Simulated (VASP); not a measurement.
# Gap, carriers and strain in BiB (F-43m), part 4 of 8

Wanted: where the band edges of BiB lie, how heavy the carriers are and how strain moves the gap. The cell is generated by rule, not measured, and may not be a known phase.

VASP 6.6.1, plane waves and PAW; the level of theory is named at each step.

So far, least gap on mesh and path (eV): step 3 (bands on a dense mesh, PBE) 0.537; step 5 (bands with spin-orbit coupling, PBE, spin-orbit coupling) 0.343.

The structure was built from a prototype and need not be the compound's stable phase.

## Step 7: Dielectric tensor, Born charges and zone-centre modes

This step: PBE; plane waves and PAW (B, Bi_d); invented cell (VASP 6.6.1).

Perturbation theory gives the screening, the Born charges and the zone-centre modes; it wants a tight threshold.

File INCAR:

```
SYSTEM = BiB
PREC = Accurate
ENCUT = 420
EDIFF = 1E-08
NELM = 100
ISMEAR = 0
SIGMA = 0.02
LREAL = .FALSE.
ALGO = Normal
GGA = PE
NBANDS = 15
LORBIT = 11
LWAVE = .FALSE.
LCHARG = .FALSE.
KPAR = 4
IBRION = 8
LEPSILON = .TRUE.
```

File POSCAR:

```
BiB
1.0
    0.0000000000      2.7135500000      2.7135500000
    2.7135500000      0.0000000000      2.7135500000
    2.7135500000      2.7135500000      0.0000000000
B Bi
1 1
Direct
    0.0000000000      0.0000000000      0.0000000000
    0.2500000000      0.2500000000      0.2500000000
```

File KPOINTS:

```
Automatic mesh
0
Gamma
12 12 12
0 0 0
```

The projector-augmented-wave data sets are B and Bi_d (PBE family, release 64).

Command:

```console
$ mpirun -np 4 vasp_std
```

Log:

```text
[... set-up lines as in an earlier step ...]
 entering main loop
       N       E                     dE             d eps       ncg     rms          rms(c)
DAV:   1     0.121863870467E+03    0.12186E+03   -0.89601E+03  2188   0.127E+03
DAV:   2    -0.183049593960E+01   -0.12369E+03   -0.11945E+03  2384   0.322E+02
DAV:   3    -0.957321519134E+01   -0.77427E+01   -0.77155E+01  2713   0.840E+01
DAV:   4    -0.974517284700E+01   -0.17196E+00   -0.17193E+00  2812   0.138E+01
DAV:   5    -0.975032245377E+01   -0.51496E-02   -0.51496E-02  2993   0.205E+00    0.398E+00
DAV:   6    -0.899594362815E+01    0.75438E+00   -0.15403E+00  2868   0.921E+00    0.147E+00
DAV:   7    -0.897342311649E+01    0.22521E-01   -0.20866E-01  2468   0.234E+00    0.755E-01
DAV:   8    -0.897157917132E+01    0.18439E-02   -0.23453E-02  2899   0.161E+00    0.113E-01
DAV:   9    -0.897129386310E+01    0.28531E-03   -0.30655E-03  2869   0.650E-01    0.527E-02
DAV:  10    -0.897140627984E+01   -0.11242E-03   -0.35425E-04  2780   0.171E-01    0.263E-02
DAV:  11    -0.897143856580E+01   -0.32286E-04   -0.83118E-05  2479   0.981E-02    0.796E-03
DAV:  12    -0.897143742211E+01    0.11437E-05   -0.59842E-06  2842   0.213E-02    0.268E-03
DAV:  13    -0.897143784540E+01   -0.42329E-06   -0.10794E-06  2538   0.709E-03    0.577E-04
DAV:  14    -0.897143782379E+01    0.21608E-07   -0.30205E-08  2932   0.127E-03    0.272E-04
DAV:  15    -0.897143782131E+01    0.24827E-08   -0.40226E-09  1815   0.456E-04
   1 F= -.89714378E+01 E0= -.89714378E+01  d E =-.135016E-44
 Linear response reoptimize wavefunctions to high precision
DAV:   1    -0.897143781152E+01    0.97875E-08   -0.69471E-10  2053   0.242E-04
DAV:   2    -0.897143781152E+01    0.40927E-11   -0.10030E-10  1507   0.909E-05
 Linear response G [H, r] |phi>, progress :
  Direction:   1
       N       E                     dE             d eps       ncg     rms
RMM:   1    -0.349429486056E+02   -0.34943E+02    0.10133E+03  2389   0.250E+02
RMM:   2    -0.706711626881E+02   -0.35728E+02   -0.29654E+01  3998   0.396E+01
RMM:   3    -0.707576879989E+02   -0.86525E-01   -0.16533E+00  4171   0.115E+01
[... 13 lines left out ...]
RMM:  17    -0.707839570150E+02   -0.17667E-06   -0.94514E-06  2805   0.187E-03
RMM:  18    -0.707839569819E+02    0.33126E-07   -0.25447E-05  2640   0.185E-03
RMM:  19    -0.707839573170E+02   -0.33507E-06    0.14141E-05  2512   0.182E-03
 Linear response G [H, r] |phi>, progress :
  Direction:   2
       N       E                     dE             d eps       ncg     rms
RMM:   1    -0.339506095385E+02   -0.33951E+02    0.98731E+02  2394   0.249E+02
RMM:   2    -0.734040965343E+02   -0.39453E+02   -0.29564E+01  3951   0.399E+01
RMM:   3    -0.735342303632E+02   -0.13013E+00   -0.18883E+00  4135   0.119E+01
[... 4 lines left out ...]
RMM:   8    -0.735625255195E+02    0.29199E-03    0.34139E-03  4808   0.943E-02
RMM:   9    -0.735626878955E+02   -0.16238E-03    0.11947E-03  4894   0.378E-02
RMM:  10    -0.735627222108E+02   -0.34315E-04    0.43422E-05  4866   0.148E-02
RMM:  11    -0.735627483221E+02   -0.26111E-04    0.43708E-04  4772   0.664E-03
RMM:  12    -0.735627550788E+02   -0.67567E-05    0.13531E-05  4278   0.384E-03
RMM:  13    -0.735627661362E+02   -0.11057E-04    0.16820E-05  3916   0.269E-03
RMM:  14    -0.735627670821E+02   -0.94589E-06   -0.40007E-06  3557   0.216E-03
RMM:  15    -0.735627673006E+02   -0.21852E-06   -0.11900E-05  3131   0.188E-03
RMM:  16    -0.735627670954E+02    0.20517E-06   -0.13659E-05  2912   0.174E-03
RMM:  17    -0.735627673147E+02   -0.21931E-06   -0.85314E-06  2721   0.167E-03
RMM:  18    -0.735627674737E+02   -0.15901E-06   -0.11919E-05  2596   0.163E-03
RMM:  19    -0.735627672355E+02    0.23824E-06   -0.21803E-05  2447   0.162E-03
 Linear response G [H, r] |phi>, progress :
  Direction:   3
       N       E                     dE             d eps       ncg     rms
 LRF_COMMUTATOR internal error: the vector H(1)-e(1) S(1) |phi(0)> is not orthog
 onal to |phi(0)> (1.065772601691606E-004,8.881784197001252E-016)
 LRF_COMMUTATOR internal error: the vector H(1)-e(1) S(1) |phi(0)> is not orthog
 onal to |phi(0)> (1.108291202307488E-004,2.151057110211241E-014)
 LRF_COMMUTATOR internal error: the vector H(1)-e(1) S(1) |phi(0)> is not orthog
 onal to |phi(0)> (1.031193406521025E-004,6.675215935558754E-015)
 LRF_COMMUTATOR internal error: the vector H(1)-e(1) S(1) |phi(0)> is not orthog
 onal to |phi(0)> (1.135534445636521E-004,9.159339953157541E-015)
RMM:   1    -0.416349705186E+02   -0.41635E+02    0.91106E+02  2415   0.252E+02
 LRF_COMMUTATOR internal error: the vector H(1)-e(1) S(1) |phi(0)> is not orthog
 LRF_COMMUTATOR internal error: the vector H(1)-e(1) S(1) |phi(0)> is not orthog
 onal to |phi(0)> (1.065772601691606E-004,8.881784197001252E-016)
 onal to |phi(0)> (1.108291202307488E-004,2.151057110211241E-014)
 LRF_COMMUTATOR internal error: the vector H(1)-e(1) S(1) |phi(0)> is not orthog
 LRF_COMMUTATOR internal error: the vector H(1)-e(1) S(1) |phi(0)> is not orthog
 onal to |phi(0)> (1.031193406521025E-004,6.675215935558754E-015)
 onal to |phi(0)> (1.135534445636521E-004,9.159339953157541E-015)
RMM:   2    -0.538970615202E+02   -0.12262E+02   -0.25033E+01  3945   0.367E+01
 LRF_COMMUTATOR internal error: the vector H(1)-e(1) S(1) |phi(0)> is not orthog
 onal to |phi(0)> (1.065772601691606E-004,8.881784197001252E-016)
[...]
RMM:  13    -0.127165326389E+01   -0.69920E-09   -0.24528E-07  1580   0.943E-05
RMM:  14    -0.127165326342E+01    0.47410E-09   -0.27397E-07  1316   0.734E-05
RMM:  15    -0.127165326351E+01   -0.91988E-10   -0.15311E-08  1161   0.648E-05
 change of polarisation eV/A/(eV/A) component  3 :     0.624    -0.851     2.543
 dielectric tensor                  component  3 :     2.826    -3.854    12.517
 Linear response to external field, progress :
  Direction:   1
       N       E                     dE             d eps       ncg     rms          rms(c)
RMM:   1    -0.737489787291E+00   -0.73749E+00    0.51154E-01 10078   0.762E+00
RMM:   2    -0.219398069322E+01   -0.14565E+01   -0.19481E-01 15866   0.203E+00    0.199E+00
RMM:   3    -0.218364129933E+01    0.10339E-01   -0.23666E-02 14430   0.119E+00    0.118E+00
RMM:   4    -0.229282462582E+01   -0.10918E+00   -0.32620E-02 15361   0.124E+00    0.112E-01
RMM:   5    -0.230548710257E+01   -0.12662E-01   -0.40731E-03 15497   0.394E-01    0.289E-02
RMM:   6    -0.230822229161E+01   -0.27352E-02   -0.40371E-04 16794   0.141E-01    0.135E-02
RMM:   7    -0.230861795843E+01   -0.39567E-03   -0.42595E-05 16236   0.406E-02    0.234E-03
RMM:   8    -0.230889003833E+01   -0.27208E-03   -0.14579E-05 17306   0.134E-02    0.922E-04
RMM:   9    -0.230886615252E+01    0.23886E-04   -0.63802E-06 16984   0.526E-03    0.239E-04
RMM:  10    -0.230887399172E+01   -0.78392E-05   -0.15310E-05 17151   0.232E-03    0.918E-05
RMM:  11    -0.230887670648E+01   -0.27148E-05   -0.44674E-06 17984   0.104E-03    0.330E-05
RMM:  12    -0.230887540453E+01    0.13020E-05   -0.35118E-06 16473   0.406E-04    0.197E-05
RMM:  13    -0.230887594213E+01   -0.53760E-06   -0.15169E-06 11202   0.158E-04    0.182E-06
 change of polarisation eV/A/(eV/A) component  1 :     4.285     1.213     0.550
 dielectric tensor                  component  1 :    20.403     5.493     2.490
 Linear response to external field, progress :
  Direction:   2
       N       E                     dE             d eps       ncg     rms          rms(c)
RMM:   1    -0.737423940041E+00   -0.73742E+00    0.51220E-01 10078   0.762E+00
RMM:   2    -0.219406759234E+01   -0.14566E+01   -0.19551E-01 15872   0.203E+00    0.199E+00
RMM:   3    -0.218360291710E+01    0.10465E-01   -0.23233E-02 14425   0.119E+00    0.118E+00
RMM:   4    -0.229294533325E+01   -0.10934E+00   -0.33745E-02 15358   0.124E+00    0.112E-01
RMM:   5    -0.230542574445E+01   -0.12480E-01   -0.34140E-03 15494   0.394E-01    0.289E-02
RMM:   6    -0.230821058518E+01   -0.27848E-02   -0.23044E-04 16796   0.141E-01    0.135E-02
RMM:   7    -0.230861877510E+01   -0.40819E-03    0.74441E-06 16238   0.406E-02    0.234E-03
RMM:   8    -0.230889367666E+01   -0.27490E-03   -0.69448E-06 17299   0.134E-02    0.923E-04
RMM:   9    -0.230887113704E+01    0.22540E-04   -0.11697E-05 16981   0.526E-03    0.238E-04
RMM:  10    -0.230887889706E+01   -0.77600E-05   -0.14950E-05 17146   0.232E-03    0.918E-05
RMM:  11    -0.230888203800E+01   -0.31409E-05   -0.46492E-06 17973   0.104E-03    0.322E-05
RMM:  12    -0.230888070244E+01    0.13356E-05   -0.34989E-06 16517   0.405E-04    0.201E-05
RMM:  13    -0.230888126150E+01   -0.55906E-06   -0.11898E-06 11173   0.157E-04    0.192E-06
 change of polarisation eV/A/(eV/A) component  2 :     1.123     4.285     0.537
 dielectric tensor                  component  2 :     5.087    20.403     2.432
 Linear response to external field, progress :
  Direction:   3
       N       E                     dE             d eps       ncg     rms          rms(c)
RMM:   1    -0.736001109597E+00   -0.73600E+00    0.52644E-01 10076   0.762E+00
RMM:   2    -0.219393648379E+01   -0.14579E+01   -0.19429E-01 15871   0.203E+00    0.199E+00
RMM:   3    -0.218361280154E+01    0.10324E-01   -0.23382E-02 14426   0.119E+00    0.118E+00
RMM:   4    -0.229294681415E+01   -0.10933E+00   -0.33750E-02 15356   0.124E+00    0.112E-01
RMM:   5    -0.230542523380E+01   -0.12478E-01   -0.34216E-03 15497   0.394E-01    0.289E-02
RMM:   6    -0.230821111577E+01   -0.27859E-02   -0.22733E-04 16799   0.141E-01    0.135E-02
RMM:   7    -0.230861885271E+01   -0.40774E-03    0.56179E-06 16235   0.406E-02    0.234E-03
RMM:   8    -0.230889386525E+01   -0.27501E-03    0.74242E-06 17303   0.134E-02    0.923E-04
RMM:   9    -0.230887106892E+01    0.22796E-04    0.37200E-06 16992   0.526E-03    0.238E-04
RMM:  10    -0.230887888235E+01   -0.78134E-05   -0.83543E-07 17155   0.232E-03    0.917E-05
RMM:  11    -0.230888199017E+01   -0.31078E-05   -0.40597E-07 17951   0.104E-03    0.323E-05
RMM:  12    -0.230888068353E+01    0.13066E-05   -0.27116E-06 16533   0.407E-04    0.201E-05
RMM:  13    -0.230888124157E+01   -0.55804E-06   -0.59277E-07 11194   0.157E-04    0.189E-06
 change of polarisation eV/A/(eV/A) component  3 :     0.902     0.861     4.285
 dielectric tensor                  component  3 :     4.083     3.897    20.403
 Linear response DOF=           2
 Linear response progress:
  Degree of freedom:   1/  2
       N       E                     dE             d eps       ncg     rms          rms(c)
RMM:   1    -0.429514748582E-01   -0.42951E-01   -0.52184E-03 16696   0.142E+00
RMM:   2    -0.393281433340E-01    0.36233E-02   -0.23700E-03 13990   0.423E-01    0.739E-02
RMM:   3    -0.394459038777E-01   -0.11776E-03   -0.32602E-04 15420   0.128E-01    0.382E-02
RMM:   4    -0.396587135302E-01   -0.21281E-03   -0.10035E-04 15663   0.643E-02    0.849E-03
RMM:   5    -0.396433356154E-01    0.15378E-04   -0.84006E-06 16349   0.193E-02    0.190E-03
RMM:   6    -0.396363936242E-01    0.69420E-05   -0.11422E-06 15906   0.658E-03    0.559E-04
RMM:   7    -0.396353274661E-01    0.10662E-05   -0.18477E-07 16788   0.272E-03    0.316E-04
RMM:   8    -0.396358202509E-01   -0.49278E-06   -0.60644E-08 16178   0.870E-04    0.612E-05
RMM:   9    -0.396360840871E-01   -0.26384E-06   -0.14003E-08 17684   0.229E-04    0.298E-05
RMM:  10    -0.396360747971E-01    0.92900E-08    0.33466E-09 16160   0.104E-04    0.777E-06
 first order change of Fermi-energy   0.13842E-01
 force on displaced ion       1 direction 1 : -11.096  -0.000  -0.000
 Born effective charge ion    1 direction 1 :  -1.373   0.000   0.000
 Linear response progress:
  Degree of freedom:   2/  2
       N       E                     dE             d eps       ncg     rms          rms(c)
RMM:   1    -0.319380987432E+00   -0.31938E+00    0.41119E-01 10576   0.100E+01
RMM:   2    -0.326071551065E+00   -0.66906E-02   -0.19800E-02 14554   0.128E+00    0.652E-02
RMM:   3    -0.325945200028E+00    0.12635E-03   -0.17214E-03 16026   0.350E-01    0.399E-02
RMM:   4    -0.325462009902E+00    0.48319E-03   -0.17152E-04 15458   0.114E-01    0.600E-03
RMM:   5    -0.325501352185E+00   -0.39342E-04    0.98548E-06 15961   0.367E-02    0.382E-03
RMM:   6    -0.325526186301E+00   -0.24834E-04   -0.83221E-07 15923   0.166E-02    0.800E-04
RMM:   7    -0.325519351886E+00    0.68344E-05    0.17652E-05 16674   0.529E-03    0.460E-04
RMM:   8    -0.325514355908E+00    0.49960E-05    0.71334E-06 16225   0.188E-03    0.372E-05
RMM:   9    -0.325514438153E+00   -0.82245E-07    0.57243E-06 17447   0.727E-04    0.207E-05
RMM:  10    -0.325514843042E+00   -0.40489E-06    0.41745E-06 17215   0.349E-04    0.414E-06
RMM:  11    -0.325515062437E+00   -0.21939E-06    0.14997E-06 17878   0.195E-04    0.279E-06
RMM:  12    -0.325515058488E+00    0.39490E-08    0.12471E-06 17814   0.124E-04    0.122E-06
RMM:  13    -0.325515071729E+00   -0.13242E-07    0.45476E-07 17288   0.876E-05    0.927E-07
RMM:  14    -0.325515092576E+00   -0.20846E-07    0.37167E-07 16074   0.687E-05    0.458E-07
RMM:  15    -0.325515114892E+00   -0.22316E-07    0.11041E-07 11664   0.594E-05    0.481E-07
RMM:  16    -0.325515114022E+00    0.86989E-09    0.12585E-07  9576   0.551E-05    0.578E-07
RMM:  17    -0.325515119656E+00   -0.56336E-08    0.17393E-08 10162   0.529E-05    0.334E-07
 first order change of Fermi-energy  -0.18370E-01
 force on displaced ion       2 direction 1 : -11.127  -0.000  -0.000
 Born effective charge ion    2 direction 1 :   1.295   0.000   0.000
 Born effective charges drift removed
 Linear response finished
```

Run time: 3.1 min. Hardware: 4 MPI ranks of AMD EPYC 9R45, shared host; peak memory 1.6 GiB; 12 min of CPU time.

Parts of OUTCAR (step 7):

```text
   k-points           NKPTS =     72   k-points in BZ     NKDIM =     72   number of bands    NBANDS=     15

   NELECT =      18.0000    total number of electrons

  Total        1.0764878      1.0764878      1.0764878      0.0000000     -0.0000000      0.0000000
  in kB       43.1594827     43.1594827     43.1594827      0.0000000     -0.0000000      0.0000000
  external PRESSURE =      43.1594827 kB  Pullay stress =       0.0000000 kB

 MACROSCOPIC STATIC DIELECTRIC TENSOR (including local field effects in DFT)
 ------------------------------------------------------
          20.403196    -0.000000    -0.000000
           0.000000    20.403196     0.000000
          -0.000000     0.000000    20.403196
 ------------------------------------------------------

 PIEZOELECTRIC TENSOR (including local field effects)  for field in x, y, z        (C/m^2)
          XX          YY          ZZ          XY          YZ          ZX
  --------------------------------------------------------------------------------
  x     0.00000    -0.00000     0.00000     0.00000     0.28534     0.00000
  y     0.00000    -0.00000     0.00000     0.00000     0.00000     0.28534
  z     0.00000     0.00000     0.00000     0.28534     0.00000     0.00000

 BORN EFFECTIVE CHARGES (including local field effects) (in |e|, cummulative output)
 ---------------------------------------------------------------------------------
 ion    1
    1    -1.34155     0.00000     0.00000
    2    -0.00000    -1.34155    -0.00000
    3    -0.00000    -0.00000    -1.34155
 ion    2
    1     1.34155    -0.00000    -0.00000
    2     0.00000     1.34155     0.00000
    3     0.00000     0.00000     1.34155

 Eigenvectors and eigenvalues of the dynamical matrix
 ----------------------------------------------------

   1 f  =   16.243744 THz   102.062451 2PiTHz  541.832965 cm-1    67.178695 meV
             X         Y         Z           dx          dy          dz
      0.000000  0.000000  0.000000     0.000000    0.975029    0.000000
      1.356775  1.356775  1.356775     0.000000   -0.222079    0.000000

   2 f  =   16.243744 THz   102.062451 2PiTHz  541.832965 cm-1    67.178695 meV
             X         Y         Z           dx          dy          dz
      0.000000  0.000000  0.000000     0.975029    0.000000    0.000000
      1.356775  1.356775  1.356775    -0.222079    0.000000    0.000000

   3 f  =   16.243744 THz   102.062451 2PiTHz  541.832965 cm-1    67.178695 meV
             X         Y         Z           dx          dy          dz
      0.000000  0.000000  0.000000     0.000000    0.000000    0.975029
      1.356775  1.356775  1.356775     0.000000    0.000000   -0.222079

   4 f/i=    0.004929 THz     0.030970 2PiTHz    0.164412 cm-1     0.020385 meV
             X         Y         Z           dx          dy          dz
      0.000000  0.000000  0.000000     0.000000   -0.222079    0.000000
      1.356775  1.356775  1.356775     0.000000   -0.975029    0.000000

   5 f/i=    0.004929 THz     0.030970 2PiTHz    0.164412 cm-1     0.020385 meV
             X         Y         Z           dx          dy          dz
      0.000000  0.000000  0.000000    -0.222079    0.000000    0.000000
      1.356775  1.356775  1.356775    -0.975029    0.000000    0.000000

   6 f/i=    0.004929 THz     0.030970 2PiTHz    0.164412 cm-1     0.020385 meV
             X         Y         Z           dx          dy          dz
      0.000000  0.000000  0.000000     0.000000    0.000000   -0.222079
      1.356775  1.356775  1.356775     0.000000    0.000000   -0.975029

 MACROSCOPIC STATIC DIELECTRIC TENSOR IONIC CONTRIBUTION
 ------------------------------------------------------
           0.733426    -0.000000    -0.000000
          -0.000000     0.733426    -0.000000
          -0.000000    -0.000000     0.733426
 ------------------------------------------------------

 ELASTIC MODULI CONTR FROM IONIC RELAXATION (kBar)
 Direction    XX          YY          ZZ          XY          YZ          ZX
 --------------------------------------------------------------------------------
 XX           0.0000      0.0000      0.0000      0.0000      0.0000      0.0000
 YY           0.0000      0.0000      0.0000      0.0000      0.0000      0.0000
 ZZ           0.0000      0.0000      0.0000      0.0000      0.0000      0.0000
 XY           0.0000      0.0000      0.0000   -177.6701      0.0000      0.0000
 YZ           0.0000      0.0000      0.0000      0.0000   -177.6701      0.0000
 ZX           0.0000      0.0000      0.0000      0.0000      0.0000   -177.6701
 --------------------------------------------------------------------------------

 PIEZOELECTRIC TENSOR IONIC CONTR  for field in x, y, z        (C/m^2)
          XX          YY          ZZ          XY          YZ          ZX
  --------------------------------------------------------------------------------
  x     0.00000     0.00000     0.00000     0.00000    -0.33967     0.00000
  y     0.00000     0.00000     0.00000     0.00000     0.00000    -0.33967
  z     0.00000     0.00000     0.00000    -0.33967     0.00000     0.00000

[... 8 parts as in an earlier step ...]

[... 3 further parts left out ...]
```

Energies printed during the response cycles are not total energies of the cell. With a direct gap this small, the dielectric response converges slowly with the mesh, so tensor and charges are uncertain; a mesh that holds the point of the least gap tends to give too large a tensor.

Numbers from this step:

| Quantity | Value |
| --- | --- |
| bands | 15 |
| irreducible k-points | 72 |
| pressure of the cell | 4.316 GPa |
| largest force of the cell | 0 eV/Å |
| Fermi energy | 7.744 eV |

Electronic dielectric tensor with local fields:

```
20.40  0.00  0.00
 0.00 20.40  0.00
 0.00  0.00 20.40
```

Ionic part of the static dielectric tensor:

```
0.7334 0.0000 0.0000
0.0000 0.7334 0.0000
0.0000 0.0000 0.7334
```

Born effective charge (e), principal values of the symmetric part by kind of site:

```tsv
atom	atoms with these values	low	middle	high	mean
B1	1	-1.34	-1.34	-1.34	-1.34
Bi2	1	1.34	1.34	1.34	1.34
```

In full for Bi2:

```
1.34 0.00 0.00
0.00 1.34 0.00
0.00 0.00 1.34
```

Lines of the infrared spectrum (strongest = 100):

```tsv
position (cm⁻¹)	lines merged	squared mode dipole, relative
542	3	100
```

## Going back: too coarse a k mesh for the dielectric tensor

The dielectric tensor of the phonon run in step 7 comes from a 12×12×12 mesh. It converges far more slowly with the k mesh than the energy does, because the transitions with the least energy weigh most and often lie in a small part of the zone. VASP doesn't warn of that, so only denser meshes can show it.

The rerun has a denser mesh (without the modes, to save time). Changes to INCAR:

```diff
-KPAR = 4
-IBRION = 8
```

KPOINTS:

```
Automatic mesh
0
Gamma
48 48 48
0 0 0
```

VASP rounds the bands to 16 for these ranks. The runs of the test:

| run | k mesh | ε∞ xx | Born charge xx of the first B (e) | Born charge xx of the first Bi (e) | wall time |
| --- | --- | --- | --- | --- | --- |
| first run | 12×12×12 | 20.403 | -1.342 | 1.342 | 3.1 min |
| the same again | 12×12×12 | 20.403 | -1.342 | 1.342 | 63 s (on 32 ranks) |
| test | 18×18×18 | 17.578 | -1.329 | 1.329 | 96 s (on 32 ranks) |
| test | 24×24×24 | 17.001 | -1.327 | 1.327 | 3.4 min (on 32 ranks) |
| test | 36×36×36 | 16.786 | -1.325 | 1.325 | 28 min (on 32 ranks) |
| rerun | 48×48×48 | 16.757 | -1.325 | 1.325 | 64 min |

The last step of the series changes these results by at most 0.029 in ε∞ and 0.001 e, which is about how well the rerun is converged in this setting. The first run was on 4 MPI ranks of AMD EPYC 9R45 (Zen 5), shared host. The new runs used another build of VASP 6.6.1, and the rerun was on 8 MPI ranks of AMD EPYC (Zen 4) in a virtual machine, shared host.

ε∞ xx goes from 20.403 to 16.757 (-17.9 %). These values supersede the first ones. Other numbers and conclusions above still rest on the first settings, and may be off too.

(Part 4 of 8 ends here.)

[Lines on the potential files, build, host, timing and source positions are cut from VASP's logs without a mark.]

[Logs are printed without paths, hosts, clocks, repeated set-up lines and the standing remarks that a program may print on its own settings, such as how far it seeks lower states.]

[Hosts, paths, dates, database ids (printed as entryN), source tags and the programs' standing remarks are cut or masked in the printed files.]

[In band tables of VASP the shares of atoms and orbitals are scaled to a sum of 1 inside the atoms' spheres.]
